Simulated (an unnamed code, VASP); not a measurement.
# SiTe2: VASP beside the unnamed code

One calculation is typed for both programs; each brings its own data sets. How far apart do they land? The cell is taken from a series of runs on this material, whose earlier steps may have relaxed, scaled, displaced or heated it; both programs get it as it stands.

Program: the unnamed code. Level of theory: plane waves, with VASP 6.6.1 beside it; PBEsol. Results are calculated unless marked as measured.

**1. The structure**

The cell holds 3 atoms: 1 Si and 2 Te. Cell: a = 3.740 Å, b = 3.740 Å, c = 30.424 Å, α = 90.0°, β = 90.0°, γ = 120.0°. Vacuum lies along c.

As a file:

```cif
data_structure
_symmetry_space_group_name_H-M 'P 1'
_symmetry_Int_Tables_number 1
_cell_length_a 3.7396
_cell_length_b 3.7396
_cell_length_c 30.4240
_cell_angle_alpha 90.000
_cell_angle_beta 90.000
_cell_angle_gamma 120.000
_cell_volume 368.47
loop_
_atom_site_label
_atom_site_type_symbol
_atom_site_fract_x
_atom_site_fract_y
_atom_site_fract_z
_atom_site_occupancy
Si1 Si 0.00000 0.00000 0.32869 1
Te2 Te 0.33333 0.66667 0.38181 1
Te3 Te 0.66667 0.33333 0.27556 1
```

**2. The unnamed code: zone-centre phonons, PBEsol**

The unnamed code runs on its PAW soft_1 files.

Second derivatives magnify differences that forces hide, and they need a tight electronic threshold.

input.yaml reads:

```yaml
crystal:
  lattice:
    - [3.7396058904, 0.0, 0.0]
    - [-1.8698029452, 3.2385937012, 0.0]
    - [0.0, 0.0, 30.424]
  atoms:
    - { symbol: Si, position: [0.0, 0.0, 0.328687878] }
    - { symbol: Te, position: [0.3333333333, 0.6666666667, 0.3818136201] }
    - { symbol: Te, position: [0.6666666667, 0.3333333333, 0.2755621359] }
  periodic: [true, true, false]
kpoints:
  mp_grid: { grid: [15, 15, 1] }
hamiltonian:
  xc: pbesol
  pseudopotentials: { kind: paw, paw: { folder: soft_1 }, xc_functional: pbe }
scf:
  occupations: { method: methfessel_paxton, width: 0.2 }
output:
  eigenvalues: true
phonons:
  method: dfpt
```

Run with:

```
$ dft run input.yaml --threads 8 --pin off --max-ram 16384MiB --backend cpu --events-out ev --progress --plain --runs-dir out
```

Numbers of over 12 decimals in the logs are rounded to 6 here.

What it wrote:

```text
Warning: crystal.symmetry: narrowed to the stabiliser of the run's FFT grids — unitary ops 12 → 6. A phonons.method: dfpt run fills in the rows of the dynamical matrix that it does not solve by its symmetry operations, which is exact only for operations that map its FFT grids onto themselves: filled in by any other, the frequencies could depend on the order in which like atoms are typed, or, by more than the grids' own error, on where the crystal sits among the grids' points. Excluded: 6 operations. The run can therefore solve more perturbations, solve them on more k-points, or both, and cost more. [rest of the remark cut]
Engine: dft, aarch64-unknown-linux-gnu
Pseudopotentials: kind: paw
Pseudopotential: Si, paw, valence charge 4, recommended cutoff 420 eV (normal), soft_1/Si.paw
Pseudopotential: Te, paw, valence charge 16, recommended cutoff 420 eV (normal), soft_1/Te.paw
Functional definition: PBEsol
  exchange = pbesol_x
  correlation = pbesol_c
Crystal: 3 atoms, lattice volume = 368.467 Å³
Basis set: ecut = 420 eV, 7265 PW (Γ), exchange–correlation on 50×50×432 points (8 copies of the dense FFT grid, shifted against one another)
Bands: 22, of which v1, the nominal top of the filled ones, is band 18 counted from 1 (17 counted from 0)
Symmetry: 12 space group operations
k-points: 64 of 225 (irreducible under 2 space group operations, time reversal used)
Non-local potential: Si, projectors of the file, l = 0: 2, l = 1: 2, l = 2: 1
Non-local potential: Te, projectors of the file, l = 0: 2, l = 1: 2, l = 2: 2, l = 3: 1
PAW form: soft (Blöchl's): semilocal exchange-correlation on the pseudo side does not see the compensation charge
PAW frozen core: Si, regenerated for the run's functional, and the local potential with it (the file was generated under x = pbe(κ = 0.804, μ = 0.219515), c = pbe(β = 0.066725))
PAW frozen core: Te, regenerated for the run's functional, and the local potential with it (the file was generated under x = pbe(κ = 0.804, μ = 0.219515), c = pbe(β = 0.066725))
PAW one-centre angular grid: Si, 110 points (default); XC on 64 Gauss nodes
PAW one-centre angular grid: Te, 590 points (default); XC on 64 Gauss nodes
Initial density: superposition of atomic densities (neutral atoms: chi_scale 0, normalization atom)
Initial wavefunctions: pseudopotential atomic-orbital guess
Functional: x = pbesol(κ = 0.804, μ = 0.123457), c = pbesol(β = 0.046)
iter 1 solved again at ethr=1.61e-3 eV; its pass at ethr=3.10e-3 eV (dr2=5.79e-1 eV) is discarded
SCF iter   1: F=—  HF=-14424.688051 eV  |F-HF|=—  |Δ(HF+E_count)|=         —  Δρ=9.82e-3  dr2=5.94e-1  ethr=1.61e-3  ⟨swp⟩=1.6  Hψ=14176  notcnv=0
preconditioner: auto → LDOS  [metal: Δε(μ)=0.057 eV  Ē_g=8.599 eV  σ=0.200 eV  W_gap=0.23  n_scr=16 (ndim 8)  ℏωp=7.7 eV  f_vac=0.746  D(μ)=1.46/eV (n_scr^D=8)  β→1.0]
SCF iter   2: F=—  HF=-14424.603224 eV  |F-HF|=—  |Δ(HF+E_count)|=   8.48e-2  S|Δr|=    0.00e0  Δρ=3.82e-3  dr2=1.90e-1  ethr=1.61e-3  ⟨swp⟩=4.9  Hψ=3897  notcnv=0
SCF iter   3: F=—  HF=-14424.571883 eV  |F-HF|=—  |Δ(HF+E_count)|=   3.13e-2  S|Δr|=    0.00e0  Δρ=1.68e-3  dr2=2.31e-2  ethr=5.29e-4  ⟨swp⟩=3.7  Hψ=3969  notcnv=0
SCF iter   4: F=—  HF=-14424.566797 eV  |F-HF|=—  |Δ(HF+E_count)|=   5.09e-3  S|Δr|=    0.00e0  Δρ=2.80e-4  dr2=7.32e-4  ethr=6.42e-5  ⟨swp⟩=3.7  Hψ=3051  notcnv=0
SCF iter   5: F=—  HF=-14424.566690 eV  |F-HF|=—  |Δ(HF+E_count)|=   1.06e-4  S|Δr|=    0.00e0  Δρ=6.76e-5  dr2=2.94e-5  ethr=2.03e-6  ⟨swp⟩=3.9  Hψ=3214  notcnv=0
SCF iter   6: F=—  HF=-14424.566683 eV  |F-HF|=—  |Δ(HF+E_count)|=   7.35e-6  S|Δr|=    0.00e0  Δρ=1.24e-5  dr2=4.01e-7  ethr=8.18e-8  ⟨swp⟩=3.3  Hψ=3256  notcnv=0
SCF iter   7: F=—  HF=-14424.566729 eV  |F-HF|=—  |Δ(HF+E_count)|=   4.56e-5  S|Δr|=    0.00e0  Δρ=2.58e-6  dr2=2.40e-8  ethr=1.11e-9  ⟨swp⟩=4.1  Hψ=3848  notcnv=0
SCF iter   8: F=—  HF=-14424.566729 eV  |F-HF|=—  |Δ(HF+E_count)|=   6.73e-8  S|Δr|=    0.00e0  Δρ=3.74e-7  dr2=4.62e-10  ethr=6.65e-11  ⟨swp⟩=2.6  Hψ=2855  notcnv=0
SCF iter   9: F=—  HF=-14424.566729 eV  |F-HF|=—  |Δ(HF+E_count)|=   7.00e-9  S|Δr|=    0.00e0  Δρ=6.95e-8  dr2=2.39e-11  ethr=1.28e-12  ⟨swp⟩=4.0  Hψ=3063  notcnv=0
SCF iter  10: F=-14424.566729 eV  HF=-14424.566729 eV  |F-HF|=5.46e-11  |Δ(HF+E_count)|=  7.13e-10  S|Δr|=    0.00e0  Δρ=7.17e-9  dr2=2.19e-13  ethr=1.00e-12  ⟨swp⟩=15.1  Hψ=11103  notcnv=0
SCF 1 converged in 10 iterations: F = -14424.566729 eV  dr2 = 2.19e-13
  greatest PAW one-centre occupation: 0.998 electrons in one spin orbital (limit 2), on the Te atom at site 2 (counted from 0), in its partial waves of l = 2
DFPT response loops at Γ: preconditioner auto → none (partly filled bands, converged f_vac=0.751); β = 0.50; Broyden in place of MSR1
SCF converged after 10 iterations
Stability not checked: this state was not tested for a lower state beside it, because cold or Methfessel-Paxton smearing, or corrected tetrahedra, fill the levels in a way that the test cannot read (fill_not_monotonic; see scf.lower_state_search)
Free energy (F): -14424.566729 eV
Harris-Foulkes:  -14424.566729 eV  (|F-HF|=5.46e-11)
Internal energy: -14424.566281 eV  (E = F + TS)
E sigma→0 (E₀):  -14424.566617 eV
Entropy (-TS):   -0.000447 eV (-0.149 meV/atom)
Fermi energy:    -4.859964 eV
--- Per-component energies (eV) ---
  E_band       = -991.267460
  E_kinetic    = 387.292291
  E_local      = -58972.930861  (includes V_loc(G=0)·N_el)
  E_nonlocal   = 158.101825
  E_hartree    = 29241.122514
  E_xc         = -299.460219
  E_vxc        = -252.246048  (∫ρ·V_xc dr)
  E_paw        = -9684.424710  (= ΣΔE_a)
  E_vpaw       = -793.729936  (= ΣTr[D̂ρ^β])
  E_aug_tail   = 0.000212  (compensation charges beyond the density's cutoff)
  E_ewald      = 24744.951483
  E_core_change = 0.781183  (= ΣΔE_core)
  E_smearing   = -0.000447  (= −TS)
  E_closure    = 0.000000  (closes the sum)
  Σ components = -14424.566729   (vs F -14424.566729, Δ=0.00e0)
--- Band table (eV; the first three rows and the last of 64) ---
  k-point 0: bands = [... 14 lower, -5.3600, -5.3600, -4.7730, -4.7730, -3.3429, -1.6592, -1.4910, -1.4910]
  k-point 1: bands = [... 14 lower, -6.0556, -5.6380, -5.0905, -4.6325, -2.9252, -1.7235 (-1.7235°), -1.4204, -1.2243]
  k-point 2: bands = [... 14 lower, -6.7500, -6.1105, -5.8748, -4.5621, -2.8143, -1.7509, -1.1867, -0.5988]
  k-point 63: bands = [... 14 lower, -8.8249, -7.9620, -6.9438, -5.7491, -3.6765, -1.8115, -0.3724, 0.2347]
  ° read free of the cell's end (the report's vacuum.weakly_bound_levels)
--- Phonons (Γ-DFPT): 6 representative perturbations + reference, on 64 of 225 k-points (Σ response iterations 22) ---
  ASR residual: 2.633e-5 → 0.000e0 eV/Å²; symmetrization residual: 1.152e-5 eV/Å²
  The last average, over the group as it would stand without the narrowing to the FFT grids, took up to 8.225e-7 eV/Å² of the zone centre's force constants
  ASR residual per site (eV/Å²): 2.16e-5 2.63e-5 2.45e-5
  Γ frequencies (cm⁻¹): 0.00 0.00 0.00 82.48 82.48 147.52 205.99 205.99 304.25
  non-analytic LO–TO correction: not included (Born effective charges unavailable; polar crystals: no LO–TO splitting at Γ)
```

It took 41 s on 8 threads of Arm Neoverse V2, shared host; peak memory 2 GiB.

(Part 1 of 2 ends here.)

[Lines on the potential files, build, host, timing and source positions are cut from VASP's logs without a mark.]

[Logs are printed without paths, hosts, clocks, repeated set-up lines and the standing remarks that a program may print on its own settings, such as how far it seeks lower states.]

[Hosts, paths, dates, database ids (printed as entryN), source tags and the programs' standing remarks are cut or masked in the printed files.]

[VASP runs that did not converge can be left out without a line of their own.]
